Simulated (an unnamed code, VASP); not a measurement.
# Sr3BiN in two plane-wave programs

One calculation is typed for both programs; each brings its own data sets. How far apart do they land? The cell is taken from a series of runs on this material, whose earlier steps may have relaxed, scaled, displaced or heated it; both programs get it as it stands.

Calculated with the unnamed code; plane waves, with VASP 6.6.1 beside it; G0W0 gap at LDA.

**1. Starting point**

Symmetry: Pm-3m, No. 221, cubic system. Conventional cell: a = 5.235 Å, b = 5.235 Å, c = 5.235 Å, α = 90.00°, β = 90.00°, γ = 90.00°. Nearest to Sr lie 2 N at 2.62 Å. Bi has 12 Sr at 3.70 Å nearest. N has 6 Sr at 2.62 Å nearest. Farther neighbours and most contacts between anions are not listed.

Structure file:

```cif
data_structure
_symmetry_space_group_name_H-M 'P 1'
_symmetry_Int_Tables_number 1
_cell_length_a 5.2349
_cell_length_b 5.2349
_cell_length_c 5.2349
_cell_angle_alpha 90.000
_cell_angle_beta 90.000
_cell_angle_gamma 90.000
_cell_volume 143.46
loop_
_atom_site_label
_atom_site_type_symbol
_atom_site_fract_x
_atom_site_fract_y
_atom_site_fract_z
_atom_site_occupancy
Sr1 Sr 0.50000 0.50000 0.00000 1
Sr2 Sr 0.00000 0.50000 0.50000 1
Sr3 Sr 0.50000 0.00000 0.50000 1
Bi4 Bi 0.00000 0.00000 0.00000 1
N5 N 0.50000 0.50000 0.50000 1
```

**2. The unnamed code: G0W0 gap, LDA**

The unnamed code runs on its default PAW (the set named soft_2) files.

Quasiparticle shifts depend on high empty states and on the cores, so they are the hardest test of two PAW sets.

File input.yaml:

```yaml
crystal:
  lattice:
    - [5.23493993, 0.0, 0.0]
    - [0.0, 5.23493993, 0.0]
    - [0.0, 0.0, 5.23493993]
  atoms:
    - { symbol: Sr, position: [0.5, 0.5, 0.0] }
    - { symbol: Sr, position: [0.0, 0.5, 0.5] }
    - { symbol: Sr, position: [0.5, 0.0, 0.5] }
    - { symbol: Bi, position: [0.0, 0.0, 0.0] }
    - { symbol: "N", position: [0.5, 0.5, 0.5] }
kpoints:
  mp_grid: { grid: [2, 2, 2] }
hamiltonian:
  xc: lda
scf:
  occupations: { method: fixed }
gw:
  n_empty_bands: 174
  ecut_chi: 141.5
  qp_bands: [v2, c2]
  qp_kpoints: [[0.0, 0.0, 0.0]]
  screening: { model: contour_deformation }
```

On the command line:

```sh
dft run input.yaml --threads 8 --pin off --max-ram 18432MiB --backend cpu --events-out ev --progress --plain --runs-dir out
```

Numbers of over 12 decimals in the logs are rounded to 6 here.

The program printed:

```text
Engine: dft, aarch64-unknown-linux-gnu
Pseudopotentials: kind: paw
Pseudopotential: Sr, paw, valence charge 10, recommended cutoff 420 eV (normal), Sr.paw
Pseudopotential: Bi, paw, valence charge 15, recommended cutoff 420 eV (normal), Bi.paw
Pseudopotential: N, paw, valence charge 5, recommended cutoff 420 eV (normal), N.paw
Functional definition: SPW92
  exchange = slater_x
  correlation = pw_c
Crystal: 5 atoms, lattice volume = 143.461 Å³
Basis set: ecut = 420 eV, 2801 PW (Γ)
Bands: 30, of which v1, the nominal top of the filled ones, is band 25 counted from 1 (24 counted from 0)
Symmetry: 48 space group operations
Space group: Pm-3m (ITA 221), of the structure as read, at distance tolerance 5.2e-5 Å
k-points: 4 of 8
Non-local potential: Sr, projectors of the file, l = 0: 3, l = 1: 2, l = 2: 2
Non-local potential: Bi, projectors of the file, l = 0: 2, l = 1: 2, l = 2: 2, l = 3: 2
Non-local potential: N, projectors of the file, l = 0: 2, l = 1: 2, l = 2: 1
PAW form: soft (Blöchl's): semilocal exchange-correlation on the pseudo side does not see the compensation charge
PAW frozen core: Sr, regenerated for the run's functional, and the local potential with it (the file was generated under x = pbe(κ = 0.804, μ = 0.219515), c = pbe(β = 0.066725))
PAW frozen core: Bi, regenerated for the run's functional, and the local potential with it (the file was generated under x = pbe(κ = 0.804, μ = 0.219515), c = pbe(β = 0.066725))
PAW frozen core: N, regenerated for the run's functional, and the local potential with it (the file was generated under x = pbe(κ = 0.804, μ = 0.219515), c = pbe(β = 0.066725))
PAW one-centre angular grid: Sr, 110 points (default); XC on 64 Gauss nodes
PAW one-centre angular grid: Bi, 590 points (default); XC on 64 Gauss nodes
PAW one-centre angular grid: N, 110 points (default); XC on 64 Gauss nodes
Initial density: superposition of atomic densities (neutral atoms: chi_scale 0, normalization atom), corrected by the library's trained network
Initial wavefunctions: pseudopotential atomic-orbital guess
Functional: x = slater, c = lda
SCF iter   1: F=—  HF=-22796.857283 eV  |F-HF|=—  |Δ(HF+E_count)|=         —  Δρ=5.49e-3  dr2=4.59e-2  ethr=1.77e-3  ⟨swp⟩=5.0  Hψ=479  notcnv=0  defer=9
preconditioner: auto → Resta (q_TF=auto, 2.289 Å⁻¹)  ε∞=2.9  [insulator: Δε(μ)=0.127 eV  Ē_g=12.980 eV  n_scr=26 (ndim 8)  ℏωp=18.1 eV  f_vac=0.000  ε∞_Penn≈2.9]
SCF iter   2: F=—  HF=-22796.848649 eV  |F-HF|=—  |Δ(HF+E_count)|=   8.63e-3  Δρ=2.82e-3  dr2=1.13e-2  ethr=9.18e-5  ⟨swp⟩=3.0  Hψ=230  notcnv=0  defer=10
SCF iter   3: F=—  HF=-22796.847060 eV  |F-HF|=—  |Δ(HF+E_count)|=   1.59e-3  Δρ=1.78e-3  dr2=5.21e-3  ethr=2.25e-5  ⟨swp⟩=2.5  Hψ=160  notcnv=0  defer=10
SCF iter   4: F=—  HF=-22796.846237 eV  |F-HF|=—  |Δ(HF+E_count)|=   8.23e-4  Δρ=3.04e-4  dr2=2.24e-4  ethr=1.04e-5  ⟨swp⟩=2.2  Hψ=158  notcnv=0  defer=10
SCF iter   5: F=—  HF=-22796.846241 eV  |F-HF|=—  |Δ(HF+E_count)|=   3.83e-6  Δρ=9.65e-5  dr2=2.38e-5  ethr=4.47e-7  ⟨swp⟩=2.5  Hψ=176  notcnv=0  defer=9
SCF iter   6: F=—  HF=-22796.846239 eV  |F-HF|=—  |Δ(HF+E_count)|=   2.06e-6  Δρ=3.17e-5  dr2=1.01e-6  ethr=4.75e-8  ⟨swp⟩=2.0  Hψ=167  notcnv=0  defer=6
SCF iter   7: F=-22796.846239 eV  HF=-22796.846239 eV  |F-HF|=1.18e-8  |Δ(HF+E_count)|=   2.59e-7  Δρ=4.97e-6  dr2=2.57e-8  ethr=2.00e-10  ⟨swp⟩=10.5  Hψ=624  notcnv=0
SCF 1 converged in 7 iterations: F = -22796.846239 eV  dr2 = 2.57e-8
  greatest PAW one-centre occupation: 0.986 electrons in one spin orbital (limit 2), on the Sr atom at site 1 (counted from 0), in its partial waves of l = 0
NSCF: frozen V_eff on 4 k-points
G₀W₀ screening: q 1/4
[... further progress lines ...]
SCF converged after 7 iterations
Free energy (F): -22796.846239 eV
Harris-Foulkes:  -22796.846239 eV  (|F-HF|=1.18e-8)
Internal energy: -22796.846239 eV  (E = F + TS)
E sigma→0 (E₀):  -22796.846239 eV
Fermi energy:    8.536650 eV
--- Per-component energies (eV) ---
  E_band       = -369.472090
  E_kinetic    = 1171.866021
  E_local      = -3689.256716  (includes V_loc(G=0)·N_el)
  E_nonlocal   = 1225.736965
  E_hartree    = 1033.947378
  E_xc         = -724.573297
  E_vxc        = -706.140315  (∫ρ·V_xc dr)
  E_paw        = -18262.516892  (= ΣΔE_a)
  E_vpaw       = -439.572370  (= ΣTr[D̂ρ^β])
  E_aug_tail   = -0.000445  (compensation charges beyond the density's cutoff)
  E_ewald      = -3553.006817
  E_core_change = 0.957565  (= ΣΔE_core)
  E_smearing   = -0.000000  (= −TS)
  E_closure    = -0.000000  (closes the sum)
  Σ components = -22796.846239   (vs F -22796.846239, Δ=0.00e0)
--- Band table (eV) ---
  k-point 0: bands = [... 21 lower, 7.6214, 8.5366, 8.5366, 8.5366, 8.6825, 8.6825, 8.7558, 9.7274, ... 1 higher]
  k-point 1: bands = [... 21 lower, 7.3241, 7.3241, 7.8463, 7.8463, 9.9053, 10.0570, 10.2593, 11.1983, ... 1 higher]
  k-point 2: bands = [... 21 lower, 7.0525, 7.0525, 7.0661, 7.5661, 10.4264, 11.2343, 11.2343, 11.2654, ... 1 higher]
  k-point 3: bands = [... 21 lower, 6.0891, 7.0085, 7.0085, 7.0085, 10.2626, 10.2626, 10.2626, 11.2466, ... 1 higher]
--- G₀W₀: contour deformation, 8 samples at zero and on the imaginary axis and 0 off it, 8 q-points, 174 empty bands' worth ---
  eigenvalues of the whole cell's RPA ε∞ on this k-mesh (on a slab, of 1 + 4πα/V) = 2357.4950, 2357.4950, 2357.4950; static W/v taken at q = 0 is 0.000424
  bands read: the sum over 199 bands ends inside a degenerate multiplet in 1 slot, whose members it reads at an even weight; the widest, k=3: bands 199 to 201 (counted from 1) at 1/3 each
    ik  band        ε_KS         Σx   Σc(E_QP)       V_xc       Z   E_QP_lin       E_QP  E_QP is
     0    24      8.5366   -18.0423     2.7475   -15.4644  0.7177     8.7057     8.7063  root
     0    25      8.5366   -18.0423     2.7475   -15.4644  0.7177     8.7057     8.7063  root
     0    26      8.6825    -4.8459    -4.1694    -9.3837  0.7672     9.0534     9.0508  root
     0    27      8.6825    -4.8459    -4.1694    -9.3837  0.7672     9.0534     9.0508  root
```

It took 5.7 s on 8 threads of Arm Neoverse V1, shared host; peak memory 0.7 GiB.

**3. VASP: G0W0 gap, LDA**

The same cell, functional (in two slightly different forms) and mesh now go to VASP, with its own data sets.

Lines of VASP's logs that name or quote its potential files are left out.

The run reads the wave functions of an earlier VASP run, which isn't shown here.

File INCAR:

```
SYSTEM = Sr3BiN
PREC = Accurate
ENCUT = 450
ISMEAR = 0
SIGMA = 0.01
LREAL = .FALSE.
GGA = CA
NBANDS = 200
ALGO = EVGW0
NELMGW = 1
ENCUTGW = 141.5
NOMEGA = 64
PRECFOCK = Fast
NBANDSGW = 34
LWAVE = .FALSE.
LCHARG = .FALSE.
```

File POSCAR:

```
Sr3BiN
1.0
    5.2349399300      0.0000000000      0.0000000000
    0.0000000000      5.2349399300      0.0000000000
    0.0000000000      0.0000000000      5.2349399300
Sr Bi N
3 1 1
Direct
    0.5000000000      0.5000000000      0.0000000000
    0.0000000000      0.5000000000      0.5000000000
    0.5000000000      0.0000000000      0.5000000000
    0.0000000000      0.0000000000      0.0000000000
    0.5000000000      0.5000000000      0.5000000000
```

File KPOINTS:

```
Automatic mesh
0
Gamma
2 2 2
0 0 0
```

PAW data sets: Sr_sv_GW, Bi_d_GW and N_GW (LDA family, release 64).

On the command line:

```sh
export OMP_NUM_THREADS=3
mpirun -np 1 vasp_std
```

The program printed:

```text
[banner, memory and clock lines left out]
running    1 mpi-ranks, on    1 nodes
 distrk:  each k-point on    1 cores,    1 groups
 distr:  one band on    1 cores,    1 groups
 Offloading initialized ...    1 GPUs detected
 POSCAR found type information on POSCAR SrBiN
 POSCAR found :  3 types and       5 ions
|                                                                             |
|           W    W    AA    RRRRR   N    N  II  N    N   GGGG   !!!           |
|           W    W   A  A   R    R  NN   N  II  NN   N  G    G  !!!           |
|           W    W  A    A  R    R  N N  N  II  N N  N  G       !!!           |
|           W WW W  AAAAAA  RRRRR   N  N N  II  N  N N  G  GGG   !            |
|           WW  WW  A    A  R   R   N   NN  II  N   NN  G    G                |
|           W    W  A    A  R    R  N    N  II  N    N   GGGG   !!!           |
|                                                                             |
|     The default for ENCUTGWSOFT is different in this version of VASP.       |
|     please manually set ENCUTGWSOFT =141.5 in the INCAR file.               |
|                                                                             |

 LDA part: xc-table for (Slater(with rela. corr.)+CA(PZ))
 , standard interpolation
 found WAVECAR, reading the header
 POSCAR, INCAR and KPOINTS ok, starting setup
 FFT: planning ... GRIDC
 FFT: planning ... GRID_SOFT
 FFT: planning ... GRID
 reading WAVECAR
 the WAVECAR file was read successfully
 initial charge from wavefunction

 The Fermi energy was updated, please check that it is located mid-gap
 values below the HOMO (VB) or above the LUMO (CB) will cause erroneous energies
 E-fermi :   3.9350

 calculate exact exchange contribution
 the WAVEDER file was read successfully
|                                                                             |
|           W    W    AA    RRRRR   N    N  II  N    N   GGGG   !!!           |
|           W    W   A  A   R    R  NN   N  II  NN   N  G    G  !!!           |
|           W    W  A    A  R    R  N N  N  II  N N  N  G       !!!           |
|           W WW W  AAAAAA  RRRRR   N  N N  II  N  N N  G  GGG   !            |
|           WW  WW  A    A  R   R   N   NN  II  N   NN  G    G                |
|           W    W  A    A  R    R  N    N  II  N    N   GGGG   !!!           |
|                                                                             |
|     Automatic setting of frequency mesh for GW failed. Frequency mesh       |
|     properly not suitable for determining QP energies. Consider             |
|     increasing number of kpoints.                                           |
|                                                                             |

energies w=
    0.000    0.000    1.603    0.000    3.202    0.000    4.794    0.000
    6.377    0.000    7.948    0.000    9.504    0.000   11.044    0.000
   12.565    0.000   14.068    0.000   15.550    0.000   17.014    0.000
   18.457    0.000   19.882    0.000   21.290    0.000   22.681    0.000
   24.056    0.000   25.419    0.000   26.770    0.000   28.112    0.000
   29.447    0.000   30.777    0.000   32.106    0.000   33.434    0.000
   34.767    0.000   36.106    0.000   37.454    0.000   38.815    0.000
   40.193    0.000   41.590    0.000   43.012    0.000   44.463    0.000
   45.946    0.000   47.469    0.000   49.035    0.000   50.652    0.000
   52.326    0.000   54.065    0.000   55.878    0.000   57.775    0.000
   59.767    0.000   61.866    0.000   64.087    0.000   66.447    0.000
   68.966    0.000   71.667    0.000   74.577    0.000   77.729    0.000
   81.160    0.000   84.919    0.000   89.061    0.000   93.658    0.000
   98.796    0.000  104.586    0.000  111.168    0.000  118.725    0.000
  127.500    0.000  137.816    0.000  150.126    0.000  165.068    0.000
  183.585    0.000  207.121    0.000  238.008    0.000  280.278    0.000
 responsefunction array rank=     554
 LDA part: xc-table for (Slater(with rela. corr.)+CA(PZ))
 , standard interpolation

 allocating  64 responsefunctions rank=   554
 shmem allocating  64 responsefunctions rank=   554
 response function shared by NCSHMEM nodes    1
 Doing            64  frequencies on each core in blocks of            64
NQ=   1    0.0000    0.0000    0.0000,
|.........|.........|.........|.........|.........|.........|.........|.........
 performed        126000 updates of chi_q(r,r)
 total number of BLAS operations        269.01 Gflops
NQ=   2    0.5000    0.0000    0.0000,
|.........|.........|.........|.........|.........|.........|.........|.........
 performed        307000 updates of chi_q(r,r)
 total number of BLAS operations        713.88 Gflops
NQ=   3    0.5000    0.5000    0.0000,
|.........|.........|.........|.........|.........|.........|.........|.........
 performed        488000 updates of chi_q(r,r)
 total number of BLAS operations       1155.54 Gflops
NQ=   4    0.5000    0.5000    0.5000,
|.........|.........|.........|.........|.........|.........|.........|.........
 performed        614000 updates of chi_q(r,r)
 total number of BLAS operations       1464.59 Gflops
 resolving degeneracies of screened two electron integrals

 calculate QP shifts <psi_nk| G(iteration)W_0 |psi_nk>: iteration 1
 entering main loop
```

**Correction: the frequency grid was too coarse**

Before these numbers are used, one warning in the log of VASP's run of step 3 needs an answer:

```text
 -----------------------------------------------------------------------------
|                                                                             |
|           W    W    AA    RRRRR   N    N  II  N    N   GGGG   !!!           |
|           W    W   A  A   R    R  NN   N  II  NN   N  G    G  !!!           |
|           W    W  A    A  R    R  N N  N  II  N N  N  G       !!!           |
|           W WW W  AAAAAA  RRRRR   N  N N  II  N  N N  G  GGG   !            |
|           WW  WW  A    A  R   R   N   NN  II  N   NN  G    G                |
|           W    W  A    A  R    R  N    N  II  N    N   GGGG   !!!           |
|                                                                             |
|     Automatic setting of frequency mesh for GW failed. Frequency mesh       |
|     properly not suitable for determining QP energies. Consider             |
|     increasing number of kpoints.                                           |
|                                                                             |
 -----------------------------------------------------------------------------
```

The input set NOMEGA = 64 and nothing else about the grid, which reaches 280 eV with a spacing of 1.54 eV near 10 eV. Its first step, 1.60 eV, is too large beside a starting gap of 0.14 eV. The warning suggests more k points, but the grid itself can be refined on the same mesh. A coarse grid also brings a wide broadening, because the default CSHIFT goes as OMEGAMAX/NOMEGA, and that shifts the quasiparticle levels.

The cure is more frequencies, with the end of the grid's dense part (OMEGAMAX) set by hand. CSHIFT is fixed as well, or the broadening would change with every grid. After a fresh ground state and empty bands, the GW step runs with these changes:

```diff
-NOMEGA = 64
+NOMEGA = 768
+MAXMEM = 1400
+OMEGAMAX = 30
+CSHIFT = 0.2
```

MAXMEM only caps each rank's memory. Started by `mpirun -np 10 vasp_std`, it gives these band edges in OUTCAR:

```text
 k-point   1 :       0.0000    0.0000    0.0000
  band No.  KS-energies  QP-energies   sigma(KS)   V_xc(KS)     V^pw_x(r,r')   Z            occupation Imag(sigma)
    ...
     26       3.8662       3.9853     -14.0534     -14.2204     -16.8861       0.7132       2.0000       0.0520
     27       4.0038       4.3898      -8.0153      -8.5206      -3.9867       0.7639       0.0000      -0.0485
```

One finer run alone wouldn't show convergence, so it is part of a series:

| run | NOMEGA | OMEGAMAX (eV) | CSHIFT (eV) | spacing near 10 eV (eV) | grid warning | gap (eV) |
| --- | --- | --- | --- | --- | --- | --- |
| first run | 64 | default | default | 1.54 | yes | 0.919 |
| the same again | 64 | default | default | 1.54 | yes | 0.919 |
| test | 192 | 30 | 0.4 | 0.12 | yes | 0.431 |
| test | 192 | 30 | 0.2 | 0.12 | yes | 0.407 |
| test | 384 | 30 | 0.2 | 0.06 | yes | 0.398 |
| rerun | 768 | 30 | 0.2 | 0.05 | no | 0.405 |

Doubling the grid from 384 to 768 points moves the gap by 7 meV, and the warning is gone. By the logs the larger grid is hardly any finer near 10 eV, so it doesn't test the spacing there. Halving the broadening from 0.4 to 0.2 eV moves it by 24 meV. Apart from that spacing, the frequency integration is now good to about 0.03 eV. The first run was on 1 × NVIDIA H100 80GB HBM3 (shared with other runs) with 1 MPI rank × 3 threads of AMD EPYC 7R13 (Zen 3), shared host. The new runs used another build of VASP 6.6.1, on 10 MPI ranks of AMD EPYC (Zen 4) in a virtual machine, shared host.

The quasiparticle gap on this mesh is 0.40 eV, not 0.92 eV: the first grid put it 0.51 eV (127 %) too high. Anything else that rests on VASP's first quasiparticle levels still carries the first grid's error. The reruns keep the bands, response cutoff and k mesh of the first, so they say nothing about convergence in those.

(Part 1 of 2 ends here.)

[Lines on the potential files, build, host, timing and source positions are cut from VASP's logs without a mark.]

[Logs are printed without paths, hosts, clocks, repeated set-up lines and the standing remarks that a program may print on its own settings, such as how far it seeks lower states.]

[Hosts, paths, dates, database ids (printed as entryN), source tags and the programs' standing remarks are cut or masked in the printed files.]
